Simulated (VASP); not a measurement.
# MgSc2C2 (I4/mmm) in VASP: a series of runs

Runs on MgSc2C2. Level: PBE. Tasks: single point.

Everything below comes from runs of VASP 6.6.1. Logs are shortened: lines on timing, memory, paths and dates and some standing lists are left out, and cuts for length are marked.

### Step 1. The cell of the first run

It takes space group I4/mmm (No. 139, tetragonal). The conventional cell has a = 4.203 Å, b = 4.203 Å, c = 10.092 Å, α = 90.00°, β = 90.00°, γ = 90.00°. Within 4.3 Å of Mg (site symmetry 4/mmm) lie 8 Sc at 3.28 Å and 10 C at 3.33 to 3.43 Å and 4 Mg at 4.20 Å. Within 3.0 Å of Sc (site symmetry -4m2) lie 4 C at 2.25 Å and 4 Sc at 2.97 Å. C (site symmetry 4mm) has 4 Sc at 2.25 Å within 3.0 Å.

The cell was built from a structure type or drawn by symmetry, and may not be a known phase.

### Step 2. Single point, PBE

Contents of INCAR:

```
SYSTEM = MgSc2C2
PREC = Accurate ; ENCUT = 750
EDIFF = 1E-6 ; ISMEAR = 0
SIGMA = 0.1 ; LREAL = .False.
LASPH = .True. ; NELM = 120
ALGO = Normal ; ISIF = 2
LWAVE = .False. ; LCHARG = .False.
GGA = PE ; NBANDS = 28
GGA_COMPAT = .False.
```

Contents of KPOINTS:

```
Automatic mesh
0
Gamma
  6 6 6
  0 0 0
```

Contents of POSCAR:

```
MgSc2C2
1.0
   -2.1014796240      2.1014796240      5.0460242883
    2.1014796240     -2.1014796240      5.0460242883
    2.1014796240      2.1014796240     -5.0460242883
Mg Sc C
1 2 2
Direct
    0.0000000000      0.0000000000      0.0000000000
    0.7500000000      0.2500000000      0.5000000000
    0.2500000000      0.7500000000      0.5000000000
    0.6698919083      0.6698919083      0.0000000000
    0.3301080917      0.3301080917      0.0000000000
```

Potentials or basis: VASP PAW PBE potentials, release 64 (Mg_sv, Sc_sv, C).

Command:

```bash
$ cat potpaw_PBE.64/Mg_sv/POTCAR potpaw_PBE.64/Sc_sv/POTCAR potpaw_PBE.64/C/POTCAR > POTCAR
$ mpirun -np 1 vasp_std > vasp.out
```

OUTCAR:

```text
SYSTEM = MgSc2C2
   PREC = Accurate
   ENCUT = 750
   EDIFF = 1E-6
   ISMEAR = 0
   LREAL = .False.
   LASPH = .True.
   NELM = 120
   ISIF = 2
   GGA = PE

 ion  position               nearest neighbor table
   1  0.000  0.000  0.000-
   2  0.750  0.250  0.500-   5 2.25   4 2.25   5 2.25   4 2.25   3 2.97   3 2.97   3 2.97   3 2.97

   3  0.250  0.750  0.500-   5 2.25   4 2.25   5 2.25   4 2.25   2 2.97   2 2.97   2 2.97   2 2.97

   4  0.670  0.670  0.000-   3 2.25   2 2.25   2 2.25   3 2.25
   5  0.330  0.330  0.000-   2 2.25   3 2.25   3 2.25   2 2.25

  LATTYP: Found a body centered tetragonal cell.
 ALAT       =     4.2029592480
 C/A-ratio  =     2.4011768806

  Lattice vectors:

 A1 = (  -2.1014796240,   2.1014796240,   5.0460242883)
 A2 = (   2.1014796240,  -2.1014796240,   5.0460242883)
 A3 = (   2.1014796240,   2.1014796240,  -5.0460242883)

Analysis of symmetry for initial positions (statically):
=====================================================================
 Subroutine PRICEL returns:
 Original cell was already a primitive cell.

 Routine SETGRP: Setting up the symmetry group for a
 body centered tetragonal supercell.

 Subroutine GETGRP returns: Found 16 space group operations
 (whereof 16 operations were pure point group operations)
 out of a pool of 16 trial point group operations.

The static configuration has the point symmetry D_4h.

Analysis of symmetry for dynamics (positions and initial velocities):
=====================================================================
 Subroutine PRICEL returns:
 Original cell was already a primitive cell.

 Routine SETGRP: Setting up the symmetry group for a
 body centered tetragonal supercell.

 Subroutine GETGRP returns: Found 16 space group operations
 (whereof 16 operations were pure point group operations)
 out of a pool of 16 trial point group operations.

The dynamic configuration has the point symmetry D_4h.

 Subroutine INISYM returns: Found 16 space group operations
 (whereof 16 operations are pure point group operations),
 and found     1 'primitive' translations

----------------------------------------------------------------------------------------

                                     Primitive cell

  volume of cell :      89.1373

  direct lattice vectors                    reciprocal lattice vectors
    -2.101479624  2.101479624  5.046024288     0.000000000  0.237927598  0.099087910
     2.101479624 -2.101479624  5.046024288     0.237927598  0.000000000  0.099087910
     2.101479624  2.101479624 -5.046024288     0.237927598  0.237927598  0.000000000

  length of vectors
     5.856175743  5.856175743  5.856175743     0.257736214  0.257736214  0.336480437

  position of ions in fractional coordinates (direct lattice)
     0.000000000  0.000000000  0.000000000
     0.750000000  0.250000000  0.500000000
     0.250000000  0.750000000  0.500000000
     0.669891908  0.669891908  0.000000000
     0.330108092  0.330108092  0.000000000

  ion indices of the primitive-cell ions
   primitive index   ion index
                 1           1
                 2           2
                 3           3
                 4           4
                 5           5

----------------------------------------------------------------------------------------

 KPOINTS: Automatic mesh

Automatic generation of k-mesh.
 Grid dimensions read from file:
 generate k-points for:    6    6    6

 Generating k-lattice:

  Cartesian coordinates                     Fractional coordinates (reciprocal lattice)
     0.000000000  0.039654600  0.016514652     0.166666667  0.000000000  0.000000000
     0.039654600  0.000000000  0.016514652     0.000000000  0.166666667  0.000000000
     0.039654600  0.039654600  0.000000000     0.000000000  0.000000000  0.166666667

  Length of vectors
     0.042956036  0.042956036  0.056080073

  Shift w.r.t. Gamma in fractional coordinates (k-lattice)
     0.000000000  0.000000000  0.000000000

 Subroutine IBZKPT returns following result:
 ===========================================

 Found     30 irreducible k-points:

 Following reciprocal coordinates:
            Coordinates               Weight
  0.000000  0.000000  0.000000      1.000000
  0.166667  0.000000  0.000000      8.000000
  0.333333 -0.000000  0.000000      8.000000
  0.500000 -0.000000  0.000000      4.000000
  0.166667  0.166667  0.000000      8.000000
  0.333333  0.166667  0.000000     16.000000
[... 16 lines left out ...]
 -0.333333 -0.333333  0.166667      8.000000
 -0.166667 -0.333333  0.166667      8.000000
 [... further k-points ...]
   k-points           NKPTS =     30   k-points in BZ     NKDIM =     30   number of bands    NBANDS=     28
   number of dos      NEDOS =    301   number of ions     NIONS =      5
   total plane-waves  NPLWV = 157464
   dimension x,y,z NGX =    54 NGY =   54 NGZ =   54
   dimension x,y,z NGXF=   108 NGYF=  108 NGZF=  108
   ions per type =               1   2   2
[... 57 lines left out ...]
  free energy    TOTEN  =       -30.44446783 eV

  energy without entropy =      -30.43865954  energy(sigma->0) =      -30.44156368

 E-fermi :   2.7555     XC(G=0):  -9.6313

 val. band max:        2.6931584590   @ k =  -0.3333   0.5000   0.1667
 cond. band min:       2.7718725616   @ k =  -0.3333   0.3333   0.3333
 fundamental gap:      0.0787141026
 Fermi energy:         2.7554646723

 k-point     1 :       0.0000    0.0000    0.0000
  band No.  band energies     occupation
      1     -73.9505      2.00000
      2     -45.4084      2.00000
      3     -45.2775      2.00000
      4     -40.7226      2.00000
      5     -40.7226      2.00000
      6     -40.6963      2.00000
[... 20 lines left out ...]
     27       7.7824      0.00000
     28       7.8385      0.00000

 k-point     2 :       0.1667    0.0000    0.0000
  band No.  band energies     occupation
      1     -73.9505      2.00000
      2     -45.3995      2.00000
      3     -45.2861      2.00000
      4     -40.7228      2.00000
      5     -40.7227      2.00000
      6     -40.6963      2.00000
[... 20 lines left out ...]
     27       7.6563      0.00000
     28       7.9266      0.00000

 k-point     3 :       0.3333   -0.0000    0.0000
  band No.  band energies     occupation
      1     -73.9505      2.00000
      2     -45.3752      2.00000
      3     -45.3098      2.00000
      4     -40.7229      2.00000
      5     -40.7226      2.00000
      6     -40.6962      2.00000
[... 20 lines left out ...]
     27       7.2387      0.00000
     28       7.5675      0.00000

 k-point     4 :       0.5000   -0.0000    0.0000
  band No.  band energies     occupation
      1     -73.9505      2.00000
      2     -45.3424      2.00000
      3     -45.3423      2.00000
      4     -40.7230      2.00000
      5     -40.7226      2.00000
      6     -40.6962      2.00000
[... 20 lines left out ...]
     27       7.0301      0.00000
     28       7.3854      0.00000

 k-point     5 :       0.1667    0.1667    0.0000
  band No.  band energies     occupation
      1     -73.9505      2.00000
      2     -45.3917      2.00000
      3     -45.2935      2.00000
      4     -40.7227      2.00000
      5     -40.7227      2.00000
      6     -40.6962      2.00000
[... 20 lines left out ...]
     27       7.3359      0.00000
     28       7.5463      0.00000

 k-point     6 :       0.3333    0.1667    0.0000
  band No.  band energies     occupation
      1     -73.9505      2.00000
      2     -45.3706      2.00000
      3     -45.3139      2.00000
      4     -40.7229      2.00000
      5     -40.7227      2.00000
      6     -40.6962      2.00000
[... 463 lines left out ...]
      5     -40.7227      2.00000
      6     -40.6963      2.00000
[... 20 lines left out ...]
     27       6.8540      0.00000
     28       7.7482      0.00000

 k-point    22 :      -0.1667    0.5000    0.1667
  band No.  band energies     occupation
      1     -73.9505      2.00000
      2     -45.3752      2.00000
      3     -45.3098      2.00000
      4     -40.7229      2.00000
      5     -40.7227      2.00000
      6     -40.6963      2.00000
[... 20 lines left out ...]
     27       7.0183      0.00000
     28       8.3649      0.00000

 k-point    23 :      -0.3333   -0.3333    0.1667
  band No.  band energies     occupation
      1     -73.9505      2.00000
      2     -45.3917      2.00000
      3     -45.2935      2.00000
      4     -40.7228      2.00000
      5     -40.7228      2.00000
      6     -40.6963      2.00000
[... 20 lines left out ...]
     27       6.7000      0.00000
     28       7.6184      0.00000

 k-point    24 :      -0.1667   -0.3333    0.1667
  band No.  band energies     occupation
      1     -73.9505      2.00000
      2     -45.3995      2.00000
      3     -45.2861      2.00000
      4     -40.7227      2.00000
      5     -40.7227      2.00000
      6     -40.6962      2.00000
[... 20 lines left out ...]
     27       7.0824      0.00000
     28       8.1359      0.00000

 [... further k-points ...]
[... 5 lines left out ...]
  --------------------------------------------------------------------------------------
  -------------------------------------------------------------------------------------
  Total        0.1052341      0.1052341     -0.0820911      0.0000000      0.0000000      0.0000000
  in kB        1.8915048      1.8915048     -1.4755263      0.0000000      0.0000000      0.0000000
  external PRESSURE =       0.7691611 kB  Pullay stress =       0.0000000 kB

 VOLUME and BASIS-vectors are now :
 -----------------------------------------------------------------------------
  energy-cutoff  :      750.00
  volume of cell :       89.14
      direct lattice vectors                 reciprocal lattice vectors
    -2.101479624  2.101479624  5.046024288     0.000000000  0.237927598  0.099087910
     2.101479624 -2.101479624  5.046024288     0.237927598  0.000000000  0.099087910
     2.101479624  2.101479624 -5.046024288     0.237927598  0.237927598  0.000000000

 POSITION                                       TOTAL-FORCE (eV/Angst)
 -----------------------------------------------------------------------------------
      0.00000      0.00000      0.00000         0.000000      0.000000      0.000000
     -0.00000      2.10148      2.52301         0.000000      0.000000      0.000000
      2.10148     -0.00000      2.52301         0.000000      0.000000      0.000000
      0.00000      0.00000      6.76058         0.000000      0.000000     -0.040332
      0.00000      0.00000      3.33147        -0.000000     -0.000000      0.040332
 -----------------------------------------------------------------------------------
    total drift:                               -0.000000      0.000000      0.000000

  FREE ENERGIE OF THE ION-ELECTRON SYSTEM (eV)
  ---------------------------------------------------
  free  energy   TOTEN  =       -30.4444678324 eV

  energy  without entropy=      -30.4386595360  energy(sigma->0) =      -30.44156368
```

It took 5.2 min on 1 thread of Intel Xeon 6975P-C (Granite Rapids), shared host; peak memory 0.46 GiB.

What came out:

- Free energy: -30.4445 eV
- Pressure: 0.1 GPa
- Largest force: 0.040 eV/Å
- Band gap on the k mesh: zero (bands 20 and 21 overlap by 0.57 eV)

Forces on the atoms (eV/Å):
```
Mg   0.000  0.000  0.000
Sc   0.000  0.000  0.000
Sc   0.000  0.000  0.000
C    0.000  0.000 -0.040
C    0.000  0.000  0.040
```

Stress tensor (GPa, compression positive):
```
 0.19  0.00  0.00
 0.00  0.19  0.00
 0.00  0.00 -0.15
```

### Step 3. Single point, PBE

This run uses another cell than the first one, of 16.02 Å³/atom.

Contents of INCAR:

```
PREC     = Accurate       # precision mode
ENCUT    = 600            # plane-wave cutoff, eV
EDIFF    = 1E-6           # SCF threshold, eV
ISMEAR   = 0              # smearing method
SIGMA    = 0.1            # smearing width, eV
LREAL    = F              # projectors in reciprocal space
LASPH    = T              # aspherical terms in the spheres
NELM     = 120            # most SCF steps
ALGO     = Normal         # electronic algorithm
ISIF     = 2              # what is computed and relaxed
LWAVE    = F              # write WAVECAR
LCHARG   = T              # write CHGCAR
GGA      = PE             # functional
LELF     = T              # ELF
LVHAR    = T            
NBANDS   = 28             # bands
GGA_COMPAT= F
```

Contents of KPOINTS:

```
regular mesh
0
Gamma
  6 6 6
```

Contents of POSCAR:

```
MgSc2C2
1.0
   -1.8217354200      1.8217354200      6.0349470800
    1.8217354200     -1.8217354200      6.0349470800
    1.8217354200      1.8217354200     -6.0349470800
Mg Sc C
1 2 2
Direct
    0.0000000000      0.0000000000      0.0000000000
    0.7500000000      0.2500000000      0.5000000000
    0.2500000000      0.7500000000      0.5000000000
    0.6421955200      0.6421955200      0.0000000000
    0.3578044800      0.3578044800      0.0000000000
```

Potentials or basis: VASP PAW PBE potentials, release 64 (Mg_sv, Sc_sv, C).

Command:

```bash
$ cat potpaw_PBE.64/Mg_sv/POTCAR potpaw_PBE.64/Sc_sv/POTCAR potpaw_PBE.64/C/POTCAR > POTCAR
$ mpirun -np 1 vasp_std > vasp.out
```

It took 4.4 min on 1 thread of Intel Xeon Platinum 8259CL at 2.50GHz (Skylake/Cascade Lake), shared host; peak memory 0.4 GiB.

Results (log left out):

```
Free energy            : -28.6617 eV
Pressure               : 6.3 GPa
Largest force          : 0.475 eV/Å
Band gap on the k mesh : zero (bands 20 and 21 overlap by 0.20 eV)
```

Forces on the atoms (eV/Å):
```
Mg   0.000  0.000  0.000
Sc   0.000  0.000  0.000
Sc   0.000  0.000  0.000
C    0.000  0.000  0.475
C    0.000  0.000 -0.475
```

Stress tensor (GPa, compression positive):
```
 17.53   0.00   0.00
  0.00  17.53   0.00
  0.00   0.00 -16.22
```

Levels at points of the mesh, in eV from the Fermi level:
```tsv
k point	band 18	band 19	band 20	band 21	band 22	band 23
(0.00, 0.00, 0.00)	-1.97	-0.34	0.16	0.16	0.75	3.00
(0.50, 0.00, 0.00)	-1.08	-0.92	-0.82	1.86	2.26	2.45
(0.50, 0.50, 0.00)	-0.78	-0.71	-0.48	0.05	0.60	0.86
(0.50, 0.50, 0.50)	-1.87	-0.34	-0.04	-0.04	1.59	2.62
```

Caveat: the cutoff is under 1.25 times the usual one of these potentials, so pressure, stress and relaxed cells hold a basis-set (Pulay) error; the cell stands under pressure.

### Step 4. Single point, PBE

Contents of INCAR:

```
SYSTEM = MgSc2C2
PREC = Accurate ; ENCUT = 600
EDIFF = 1E-6 ; ISMEAR = 0
SIGMA = 0.1 ; LREAL = .False.
LASPH = .True. ; NELM = 120
ALGO = Normal ; ISIF = 2
LWAVE = .False. ; LCHARG = .False.
GGA = PE ; NBANDS = 28
GGA_COMPAT = .False.
```

Contents of KPOINTS:

```
Automatic mesh
0
Gamma
  6 6 6
  0 0 0
```

Contents of POSCAR:

```
MgSc2C2
1.0
   -2.1014796240      2.1014796240      5.0460242883
    2.1014796240     -2.1014796240      5.0460242883
    2.1014796240      2.1014796240     -5.0460242883
Mg Sc C
1 2 2
Direct
    0.0000000000      0.0000000000      0.0000000000
    0.7500000000      0.2500000000      0.5000000000
    0.2500000000      0.7500000000      0.5000000000
    0.6698919083      0.6698919083      0.0000000000
    0.3301080917      0.3301080917      0.0000000000
```

Command:

```bash
$ cat potpaw_PBE.64/Mg_sv/POTCAR potpaw_PBE.64/Sc_sv/POTCAR potpaw_PBE.64/C/POTCAR > POTCAR
$ mpirun -np 1 vasp_std > vasp.out
```

It took 1.8 min on 1 thread of Intel Xeon 6975P-C (Granite Rapids), shared host; peak memory 0.37 GiB.

The run converged. Its results:

| Quantity | Value |
| --- | --- |
| Free energy | -30.4529 eV |
| Pressure | 0.2 GPa |
| Largest force | 0.043 eV/Å |
| Band gap on the k mesh | zero (bands 20 and 21 overlap by 0.57 eV) |

Forces on the atoms (eV/Å):
```
Mg   0.000  0.000  0.000
Sc   0.000  0.000  0.000
Sc   0.000  0.000  0.000
C    0.000  0.000 -0.043
C    0.000  0.000  0.043
```

Stress tensor (GPa, compression positive):
```
 0.30  0.00  0.00
 0.00  0.30  0.00
 0.00  0.00 -0.04
```

Levels at points of the mesh, in eV from the Fermi level:
```
           k point  band 18  band 19  band 20  band 21  band 22  band 23
(0.00, 0.00, 0.00)    -1.28    -0.40    -0.40    -0.17     0.83     3.73
(0.50, 0.00, 0.00)    -1.02    -0.84    -0.57     0.61     1.54     2.15
(0.50, 0.50, 0.00)    -1.24    -0.95    -0.72     0.80     1.05     1.67
(0.50, 0.50, 0.50)    -0.69    -0.69    -0.56     0.86     1.95     2.16
```

Caveat: the cutoff is under 1.25 times the usual one of these potentials, so pressure, stress and relaxed cells hold a basis-set (Pulay) error.

### Step 5. Single point, PBE

This run uses another cell than the first one, of 16.02 Å³/atom.

Contents of INCAR:

```
PREC     = Accurate       # precision mode
ENCUT    = 750            # plane-wave cutoff, eV
EDIFF    = 1E-6           # SCF threshold, eV
ISMEAR   = 0              # smearing method
SIGMA    = 0.1            # smearing width, eV
LREAL    = F              # projectors in reciprocal space
LASPH    = T              # aspherical terms in the spheres
NELM     = 120            # most SCF steps
ALGO     = Normal         # electronic algorithm
ISIF     = 2              # what is computed and relaxed
LWAVE    = F              # write WAVECAR
LCHARG   = T              # write CHGCAR
GGA      = PE             # functional
LELF     = T              # ELF
LVHAR    = T            
NBANDS   = 28             # bands
GGA_COMPAT= F
```

Contents of KPOINTS:

```
regular mesh
0
Gamma
  6 6 6
```

Contents of POSCAR:

```
MgSc2C2
1.0
   -1.8217354200      1.8217354200      6.0349470800
    1.8217354200     -1.8217354200      6.0349470800
    1.8217354200      1.8217354200     -6.0349470800
Mg Sc C
1 2 2
Direct
    0.0000000000      0.0000000000      0.0000000000
    0.7500000000      0.2500000000      0.5000000000
    0.2500000000      0.7500000000      0.5000000000
    0.6421955200      0.6421955200      0.0000000000
    0.3578044800      0.3578044800      0.0000000000
```

Command:

```bash
$ cat potpaw_PBE.64/Mg_sv/POTCAR potpaw_PBE.64/Sc_sv/POTCAR potpaw_PBE.64/C/POTCAR > POTCAR
$ mpirun -np 1 vasp_std > vasp.out
```

Wall time 8.4 min (1 thread of AMD EPYC 7R43 (Zen 3), shared host); peak memory 0.48 GiB.

Results (log left out):

```yaml
Free_energy: -28.6505 eV
Pressure: 6.2 GPa
Largest_force: 0.479 eV/Å
Band_gap_on_the_k_mesh: zero (bands 20 and 21 overlap by 0.20 eV)
```

Forces on the atoms (eV/Å):
```
Mg   0.000  0.000  0.000
Sc   0.000  0.000  0.000
Sc   0.000  0.000  0.000
C    0.000  0.000  0.479
C    0.000  0.000 -0.479
```

Stress tensor (GPa, compression positive):
```
 17.43   0.00   0.00
  0.00  17.43   0.00
  0.00   0.00 -16.34
```

Levels at points of the mesh, in eV from the Fermi level:
| k point | band 16 | band 17 | band 18 | band 19 | band 20 | band 21 | band 22 | band 23 | band 24 | band 25 |
| --- | --- | --- | --- | --- | --- | --- | --- | --- | --- | --- |
| (0.00, 0.00, 0.00) | -3.29 | -1.97 | -1.97 | -0.34 | 0.16 | 0.16 | 0.75 | 3.00 | 3.83 | 4.09 |
| (0.50, 0.00, 0.00) | -2.57 | -2.15 | -1.07 | -0.92 | -0.82 | 1.86 | 2.26 | 2.45 | 2.46 | 2.47 |
| (0.50, 0.50, 0.00) | -2.49 | -1.41 | -0.78 | -0.71 | -0.48 | 0.05 | 0.60 | 0.86 | 1.28 | 2.99 |
| (0.50, 0.50, 0.50) | -2.33 | -1.87 | -1.87 | -0.34 | -0.04 | -0.04 | 1.59 | 2.62 | 3.02 | 3.73 |

Caveat: the cell stands under pressure.

### Step 6. Overview

```csv
cell,cutoff (eV),mended,gap on the mesh (eV),pressure (GPa),largest force (eV/Å)
"a = 5.856 Å, angles 137.9, 137.9, 61.0°, 5 atoms, atomic positions A",750,yes,none,0.1,0.04
"a = 6.562 Å, angles 147.8, 147.8, 46.2°, 5 atoms, atomic positions B",600,-,none,6.3,0.47
"a = 5.856 Å, angles 137.9, 137.9, 61.0°, 5 atoms, atomic positions A",600,-,none,0.2,0.04
"a = 6.562 Å, angles 147.8, 147.8, 46.2°, 5 atoms, atomic positions B",750,yes,none,6.2,0.48
```

Alike in all rows: task single point; level PBE; potentials or basis VASP PAW PBE potentials, release 64 (Mg_sv, Sc_sv, C); no spin polarisation; k mesh 6 × 6 × 6; smearing gaussian 0.1 eV.

Caveats: the cutoff is under 1.25 times the usual one of these potentials, so pressure, stress and relaxed cells hold a basis-set (Pulay) error (at least some runs); the cell stands under pressure (at least some runs).

Absolute energies hang on the potentials; compare differences alone.

The «fundamental gap» in VASP's log is the distance between the sampled levels on either side of the Fermi energy, which even a metal has on a finite mesh.

A closer look at the VASP input:

There is a fault in the input of some of the VASP runs behind these results. With these potentials the plane-wave cutoff is too low for an accurate stress. An incomplete basis shows most in the stress, where it acts as a false pressure (Pulay stress), and so also in a relaxed cell. The usual choice for stresses is about 1.3 times the largest ENMAX.

The runs in the next table were repeated with the change shown and all else as before. No other runs are compared here.

| run | change | quantity | first run | second run |
| --- | --- | --- | --- | --- |
| MgSc2C2, PBE, 6×6×6 mesh, Mg_sv Sc_sv, input cell of 17.83 Å³ per atom | ENCUT 600 → 650 | pressure (GPa) | 0.19 | 0.10 |
| MgSc2C2, PBE, 6×6×6 mesh, Mg_sv Sc_sv, input cell of 16.02 Å³ per atom | ENCUT 600 → 650 | pressure (GPa) | 6.28 | 6.20 |

The changes in the table are small in absolute terms, which could only be known by checking.

All runs used VASP 6.6.1, the later ones in a build with local bug fixes that don't change this comparison. The second runs took 127 s to 137 s each on one core of an Intel Xeon, on a shared host.
